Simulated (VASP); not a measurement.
**ZrC with r2SCAN + rVV10: from relaxation to properties**

Wanted: the relaxed cell of ZrC and its properties. The steps: relaxing cell and atoms (r2SCAN + rVV10), second relaxation, density, ELF and potential (r2SCAN + rVV10), bands along the symmetry lines (r2SCAN + rVV10), density of states (r2SCAN + rVV10), volume scan with r2SCAN + rVV10, fit for r2SCAN + rVV10, zone-centre phonons (r2SCAN + rVV10) and optical spectrum (r2SCAN + rVV10). The start is a cell from a database of measured crystal structures.

Program: VASP 6.6.1. Level of theory: r2SCAN with rVV10; plane waves and PAW (Zr_sv, C). Results are calculated unless marked as measured.

The database entry behind the starting cell differs from later determinations by our own check (an axis about 0.7 % long against later determinations), so it need not match the best structure at ambient conditions.

## 1. Set-up

Before any relaxation, the start is as follows. The structure is cubic, space group Fm-3m (No. 225). The conventional cell has a = 4.730 Å, b = 4.730 Å, c = 4.730 Å, α = 90.00°, β = 90.00°, γ = 90.00°. Nearest to Zr lie 6 C at 2.37 Å. Nearest to C lie 6 Zr at 2.37 Å. Farther neighbours are not listed.

## 2. Relaxing cell and atoms (r2SCAN + rVV10)

The start need not lie at this functional's minimum. ISIF = 3 frees volume, shape and positions, and EDIFFG sets the threshold on forces and stress at which the search stops. r2SCAN adds the kinetic-energy density, costs more than a GGA and is run with LASPH. LUSE_VDW switches on a nonlocal correlation term for dispersion.

File INCAR:

```
SYSTEM = ZrC
PREC = Accurate
ENCUT = 520
EDIFF = 1E-06
NELM = 100
ISMEAR = 0
SIGMA = 0.05
LREAL = .FALSE.
ALGO = Normal
METAGGA = R2SCAN
LUSE_VDW = .TRUE.
IVDW_NL = 2
BPARAM = 11.95
CPARAM = 0.0093
LASPH = .TRUE.
NBANDS = 14
LORBIT = 11
LWAVE = .FALSE.
LCHARG = .FALSE.
KPAR = 2
IBRION = 2
NSW = 60
ISIF = 3
EDIFFG = -0.01
```

File POSCAR:

```
ZrC
1.0
    0.0000000000      2.3650000000      2.3650000000
    2.3650000000      0.0000000000      2.3650000000
    2.3650000000      2.3650000000      0.0000000000
Zr C
1 1
Direct
    0.5000000000      0.5000000000      0.5000000000
    0.0000000000      0.0000000000      0.0000000000
```

File KPOINTS:

```
Automatic mesh
0
Gamma
10 10 10
0 0 0
```

The projector-augmented-wave data sets are Zr_sv and C (PBE family, release 64).

Run with:

```bash
$ mpirun -np 2 vasp_std
```

The program printed:

```text
[banner, memory and clock lines left out]
running    2 mpi-ranks, on    1 nodes
 distrk:  each k-point on    1 cores,    2 groups
 distr:  one band on    1 cores,    1 groups

 POSCAR found type information on POSCAR ZrC
 POSCAR found :  2 types and       2 ions
|                                                                             |
|               ----> ADVICE to this user running VASP <----                  |
|                                                                             |
|     You have switched on vdW-DFT.                                           |
|     This routine was written and supplied by Jiri Klimes. We recommend      |
|     that you carefully read and cite the following publications:            |
|       J. Klimes, D.R. Bowler, A. Michelides                                 |
|          J. Phys.: Cond Matt. 22 022201 (2010)                              |
|       J. Klimes, D.R. Bowler, A. Michelides                                 |
|          Phys. Rev. B. 83, 195131 (2011)                                    |
|     and references therein.                                                 |
|                                                                             |

|                                                                             |
|               ----> ADVICE to this user running VASP <----                  |
|                                                                             |
|     You enforced a specific xc type in the INCAR file but a different       |
|     [... a line on the potential file left out ...]
|     I HOPE YOU KNOW WHAT YOU ARE DOING!                                     |
|                                                                             |

 LDA part: xc-table for (None), standard interpolation
 POSCAR, INCAR and KPOINTS ok, starting setup
 FFT: planning ... GRIDC
 FFT: planning ... GRID_SOFT
 FFT: planning ... GRID
 WAVECAR not read
 entering main loop
       N       E                     dE             d eps       ncg     rms          rms(c)
Total rVV10 correction in eV:      0.2355266    16.0595469
Total rVV10 correction in eV:      0.2355266    16.0595469
DAV:   1     0.803043492478E+02    0.80304E+02   -0.89181E+03  1316   0.119E+03
DAV:   2    -0.365246025853E+02   -0.11683E+03   -0.10981E+03  1664   0.305E+02
DAV:   3    -0.439623789903E+02   -0.74378E+01   -0.73640E+01  2292   0.623E+01
DAV:   4    -0.441117682487E+02   -0.14939E+00   -0.14927E+00  1536   0.675E+00
DAV:   5    -0.441131989483E+02   -0.14307E-02   -0.14306E-02  1760   0.623E-01    0.210E+01
Total rVV10 correction in eV:      0.2423875    16.0595469
Total rVV10 correction in eV:      0.2423875    16.0595469
DAV:   6    -0.343341057363E+02    0.97791E+01   -0.77644E+00  1716   0.264E+01    0.571E+00
Total rVV10 correction in eV:      0.2390222    16.0595469
Total rVV10 correction in eV:      0.2390222    16.0595469
DAV:   7    -0.344587892732E+02   -0.12468E+00   -0.31049E-01  1388   0.475E+00    0.407E+00
Total rVV10 correction in eV:      0.2363086    16.0595469
Total rVV10 correction in eV:      0.2363086    16.0595469
DAV:   8    -0.344856513190E+02   -0.26862E-01   -0.12615E-01  1454   0.354E+00    0.195E+00
Total rVV10 correction in eV:      0.2369830    16.0595469
Total rVV10 correction in eV:      0.2369830    16.0595469
DAV:   9    -0.344825559196E+02    0.30954E-02   -0.13799E-02  1632   0.115E+00    0.652E-01
Total rVV10 correction in eV:      0.2374463    16.0595469
Total rVV10 correction in eV:      0.2374463    16.0595469
DAV:  10    -0.344824893168E+02    0.66603E-04   -0.11226E-03  1686   0.363E-01    0.273E-01
Total rVV10 correction in eV:      0.2379219    16.0595469
Total rVV10 correction in eV:      0.2379219    16.0595469
DAV:  11    -0.344825585985E+02   -0.69282E-04   -0.67305E-04  1836   0.250E-01    0.477E-02
Total rVV10 correction in eV:      0.2379241    16.0595469
Total rVV10 correction in eV:      0.2379241    16.0595469
DAV:  12    -0.344825509984E+02    0.76001E-05   -0.14441E-05  1484   0.420E-02    0.299E-02
Total rVV10 correction in eV:      0.2379464    16.0595469
Total rVV10 correction in eV:      0.2379464    16.0595469
DAV:  13    -0.344825463286E+02    0.46698E-05   -0.13674E-05  1484   0.421E-02    0.174E-03
Total rVV10 correction in eV:      0.2379452    16.0595469
Total rVV10 correction in eV:      0.2379452    16.0595469
DAV:  14    -0.344825466932E+02   -0.36467E-06   -0.75652E-07   840   0.925E-03
Total rVV10 correction in eV:      0.2379468    16.0595469
Total rVV10 correction in eV:      0.2379468    16.0595469
Total rVV10 correction in eV:      0.2379472    16.0595469
Total rVV10 correction in eV:      0.2379472    16.0595469
   1 F= -.34482547E+02 E0= -.34482398E+02  d E =-.344825E+02
 curvature:   0.00 expect dE= 0.000E+00 dE for cont linesearch  0.000E+00
 trial: gam= 0.00000 g(F)=  0.120E-60 g(S)=  0.229E-01 ort = 0.000E+00 (trialstep = 0.100E+01)
 search vector abs. value=  0.229E-01
 bond charge predicted
       N       E                     dE             d eps       ncg     rms          rms(c)
Total rVV10 correction in eV:      0.2385824    16.0595469
Total rVV10 correction in eV:      0.2385824    16.0595469
DAV:   1    -0.346038139392E+02   -0.12127E+00   -0.51547E+00  1442   0.240E+01    0.485E+00
Total rVV10 correction in eV:      0.2342179    16.0595468
Total rVV10 correction in eV:      0.2342179    16.0595468
DAV:   2    -0.344943436171E+02    0.10947E+00   -0.30430E-01  1490   0.641E+00    0.145E+00
Total rVV10 correction in eV:      0.2313211    16.0595468
Total rVV10 correction in eV:      0.2313211    16.0595468
DAV:   3    -0.344697670292E+02    0.24577E-01   -0.11985E-01  1940   0.285E+00    0.572E-01
Total rVV10 correction in eV:      0.2311437    16.0595468
Total rVV10 correction in eV:      0.2311437    16.0595468
DAV:   4    -0.344722805353E+02   -0.25135E-02   -0.25672E-03  1670   0.484E-01    0.231E-01
Total rVV10 correction in eV:      0.2310154    16.0595468
Total rVV10 correction in eV:      0.2310154    16.0595468
DAV:   5    -0.344734658310E+02   -0.11853E-02   -0.20377E-03  2014   0.289E-01    0.198E-01
Total rVV10 correction in eV:      0.2309795    16.0595468
Total rVV10 correction in eV:      0.2309795    16.0595468
DAV:   6    -0.344741733482E+02   -0.70752E-03   -0.86267E-04  2036   0.164E-01    0.309E-02
Total rVV10 correction in eV:      0.2309664    16.0595468
Total rVV10 correction in eV:      0.2309664    16.0595468
DAV:   7    -0.344741730743E+02    0.27389E-06   -0.17801E-05  1436   0.416E-02    0.119E-02
Total rVV10 correction in eV:      0.2309621    16.0595468
Total rVV10 correction in eV:      0.2309621    16.0595468
DAV:   8    -0.344741731021E+02   -0.27814E-07   -0.22528E-06  1388   0.163E-02
Total rVV10 correction in eV:      0.2309638    16.0595468
Total rVV10 correction in eV:      0.2309638    16.0595468
Total rVV10 correction in eV:      0.2309613    16.0595468
Total rVV10 correction in eV:      0.2309613    16.0595468
   2 F= -.34474173E+02 E0= -.34474047E+02  d E =0.837359E-02
 trial-energy change:    0.008374  1 .order    0.008731   -0.022891    0.040353
 step:   0.3699(harm=  0.3619)  dis= 0.00000  next Energy=   -34.486798 (dE=-0.425E-02)
 bond charge predicted
       N       E                     dE             d eps       ncg     rms          rms(c)
Total rVV10 correction in eV:      0.2305706    16.0595468
Total rVV10 correction in eV:      0.2305706    16.0595468
DAV:   1    -0.345352030394E+02   -0.61030E-01   -0.20285E+00  1442   0.153E+01    0.297E+00
Total rVV10 correction in eV:      0.2332721    16.0595469
Total rVV10 correction in eV:      0.2332721    16.0595469
DAV:   2    -0.344954890276E+02    0.39714E-01   -0.13932E-01  1568   0.422E+00    0.923E-01
Total rVV10 correction in eV:      0.2351143    16.0595469
Total rVV10 correction in eV:      0.2351143    16.0595469
DAV:   3    -0.344851967640E+02    0.10292E-01   -0.43125E-02  1956   0.168E+00    0.279E-01
Total rVV10 correction in eV:      0.2352609    16.0595469
Total rVV10 correction in eV:      0.2352609    16.0595469
DAV:   4    -0.344860900674E+02   -0.89330E-03   -0.11421E-03  1926   0.279E-01    0.165E-01
Total rVV10 correction in eV:      0.2353623    16.0595469
Total rVV10 correction in eV:      0.2353623    16.0595469
DAV:   5    -0.344867451971E+02   -0.65513E-03   -0.11878E-03  1974   0.186E-01    0.768E-02
Total rVV10 correction in eV:      0.2353658    16.0595469
Total rVV10 correction in eV:      0.2353658    16.0595469
DAV:   6    -0.344868384863E+02   -0.93289E-04   -0.10655E-04  2146   0.679E-02    0.210E-02
Total rVV10 correction in eV:      0.2353840    16.0595469
Total rVV10 correction in eV:      0.2353840    16.0595469
DAV:   7    -0.344868398115E+02   -0.13252E-05   -0.60336E-06  1490   0.263E-02    0.650E-03
Total rVV10 correction in eV:      0.2353807    16.0595469
Total rVV10 correction in eV:      0.2353807    16.0595469
DAV:   8    -0.344868391596E+02    0.65185E-06   -0.57244E-07   874   0.818E-03
Total rVV10 correction in eV:      0.2353737    16.0595469
Total rVV10 correction in eV:      0.2353737    16.0595469
Total rVV10 correction in eV:      0.2353795    16.0595469
Total rVV10 correction in eV:      0.2353795    16.0595469
   3 F= -.34486839E+02 E0= -.34486666E+02  d E =-.429247E-02
 curvature:  -0.18 expect dE=-0.245E-06 dE for cont linesearch -0.245E-06
 trial: gam=-0.00763 g(F)=  0.133E-58 g(S)=  0.135E-05 ort = 0.176E-03 (trialstep = 0.874E+00)
 search vector abs. value=  0.180E-09
 reached required accuracy - stopping structural energy minimisation
```

It took 3.2 min on 2 MPI ranks of AMD EPYC 7R43, shared host; peak memory 0.5 GiB; 6.3 min of CPU time.

Lines that name or quote the potential files are left out of all logs, and their timing lines are given in words.

Parts of OUTCAR (step 2):

```text
ion  position               nearest neighbor table
   1  0.500  0.500  0.500-   2 2.37   2 2.37   2 2.37   2 2.37   2 2.37   2 2.37
   2  0.000  0.000  0.000-   1 2.37   1 2.37   1 2.37   1 2.37   1 2.37   1 2.37

  LATTYP: Found a face centered cubic cell.
 ALAT       =     4.7300000000

 Subroutine GETGRP returns: Found 48 space group operations
 (whereof 48 operations were pure point group operations)

The static configuration has the point symmetry O_h .

 Found     47 irreducible k-points:

   k-points           NKPTS =     47   k-points in BZ     NKDIM =     47   number of bands    NBANDS=     14

   dimension x,y,z NGX =    28 NGY =   28 NGZ =   28
   dimension x,y,z NGXF=    56 NGYF=   56 NGZF=   56

   ENCUT  =  520.0 eV  38.22 Ry    6.18 a.u.   6.22  6.22  6.22*2*pi/ulx,y,z

   NELECT =      16.0000    total number of electrons

 k-points in reciprocal lattice and weights: Automatic mesh
   0.00000000  0.00000000  0.00000000       0.001
   0.10000000  0.00000000  0.00000000       0.008
   0.20000000  0.00000000  0.00000000       0.008
   0.30000000  0.00000000  0.00000000       0.008
   0.40000000  0.00000000  0.00000000       0.008
   0.50000000  0.00000000  0.00000000       0.004
   0.10000000  0.10000000  0.00000000       0.006
   0.20000000  0.10000000  0.00000000       0.024
   0.30000000  0.10000000  0.00000000       0.024
[...]
-0.30000000  0.40000000  0.20000000       0.024
  -0.30000000  0.50000000  0.20000000       0.012

 average (electrostatic) potential at core
       1 -78.5464       2 -45.8195

 E-fermi :   9.6030

 k-point     1 :       0.0000    0.0000    0.0000
  band No.  band energies     occupation
      1     -40.2166      2.00000
      2     -17.2235      2.00000
      3     -17.2235      2.00000
      4     -17.2235      2.00000
      5      -2.4325      2.00000
      6      10.5229      0.00000
      7      10.5229      0.00000
      8      10.5229      0.00000
      9      10.9038      0.00000
     10      10.9038      0.00000
    ...

 k-point     2 :       0.1000    0.0000    0.0000
  band No.  band energies     occupation
    ...
      4     -17.2309      2.00000
      5      -2.2018      2.00000
      6       9.2394      2.00000
      7       9.5001      1.99642
      8       9.5001      1.99642
      9      11.2672      0.00000
     10      11.2672      0.00000
     11      11.6791      0.00000
     12      13.7038      0.00000
     13      13.7038      0.00000
    ...

 k-point     3 :       0.2000    0.0000    0.0000
  band No.  band energies     occupation
    ...
      4     -17.2502      2.00000
      5      -1.5678      2.00000
      6       7.5700      2.00000
      7       8.2525      2.00000
      8       8.2525      2.00000
      9      11.9431      0.00000
     10      11.9431      0.00000
     11      12.2921      0.00000
     12      15.6724      0.00000
     13      15.6724      0.00000
    ...

  Total       -0.0043245     -0.0043245     -0.0043245      0.0000000      0.0000000     -0.0000000
  in kB       -0.2658773     -0.2658773     -0.2658773      0.0000000      0.0000000     -0.0000000
  external PRESSURE =      -0.2658773 kB  Pullay stress =       0.0000000 kB

  energy-cutoff  :      520.00
  volume of cell :       26.06
      direct lattice vectors                 reciprocal lattice vectors
    -0.000000000  2.353133364  2.353133364    -0.212482645  0.212482645  0.212482645
     2.353133364  0.000000000  2.353133364     0.212482645 -0.212482645  0.212482645
     2.353133364  2.353133364  0.000000000     0.212482645  0.212482645 -0.212482645

 POSITION                                       TOTAL-FORCE (eV/Angst)
 -----------------------------------------------------------------------------------
      2.35313      2.35313      2.35313        -0.000000     -0.000000     -0.000000
      0.00000      0.00000      0.00000         0.000000      0.000000      0.000000
 -----------------------------------------------------------------------------------
    total drift:                                0.000000      0.000000      0.000000

  FREE ENERGIE OF THE ION-ELECTRON SYSTEM (eV)
  ---------------------------------------------------
  free  energy   TOTEN  =       -34.4868391596 eV

  energy  without entropy=      -34.4864936825  energy(sigma->0) =      -34.48666642

 reached required accuracy - stopping structural energy minimisation

 total charge
# of ion       s       p       d       tot
------------------------------------------
    1        2.171   6.046   1.573   9.790
    2        0.894   1.483   0.000   2.377
--------------------------------------------------
tot          3.065   7.529   1.573  12.167

[... 3 further parts left out ...]
```

The PAW data sets were made with PBE, which is usual practice but a small mismatch for other functionals. The run keeps the 48 symmetry operations of its start, so it cannot find a distortion of lower symmetry.

The steps of the relaxation:

```
step  energy less that of the first step (eV)  largest force (eV/Å)  pressure (GPa)  volume (Å³)
   1                                   0.0000                0.0000           -3.41        26.46
   2                                   0.0084                0.0000            6.26        25.39
   3                                  -0.0043                0.0000           -0.03        26.06
```

```
conventional cell, symmetrised  before  after  change
                         a (Å)   4.730  4.706  -0.5 %
                         b (Å)   4.730  4.706  -0.5 %
                         c (Å)   4.730  4.706  -0.5 %
              volume (Å³/atom)   13.23  13.03  -1.5 %
```

Final coordinates:

```xyz
2
Lattice="0.0000 2.3531 2.3531 2.3531 0.0000 2.3531 2.3531 2.3531 0.0000" Properties=species:S:1:pos:R:3 pbc="T T T"
Zr    2.3531    2.3531    2.3531
C     0.0000    0.0000    0.0000
```

This step gave:

```yaml
electrons: 16
bands: 14
irreducible_k_points: 47
symmetry_operations: 48
free_energy_toten: -34.49 eV
energy_at_zero_smearing: -34.49 eV
fermi_energy: 9.603 eV
pressure: -0.02659 GPa
metallic: yes
scf_cycles_over_all_ionic_steps: 30
```

It ends with forces that vanish by symmetry and a pressure of -0.03 GPa. The volume lies -1.5 % from that of the database's start, which holds the thermal and zero-point expansion of its experiment.

[end of part 1 of 7]

[Lines on the potential files, build, host, timing and source positions are cut from VASP's logs without a mark.]

[Logs are printed without paths, hosts, clocks, repeated set-up lines and the standing remarks that a program may print on its own settings, such as how far it seeks lower states.]

[Hosts, paths, dates, database ids (printed as entryN), source tags and the programs' standing remarks are cut or masked in the printed files.]
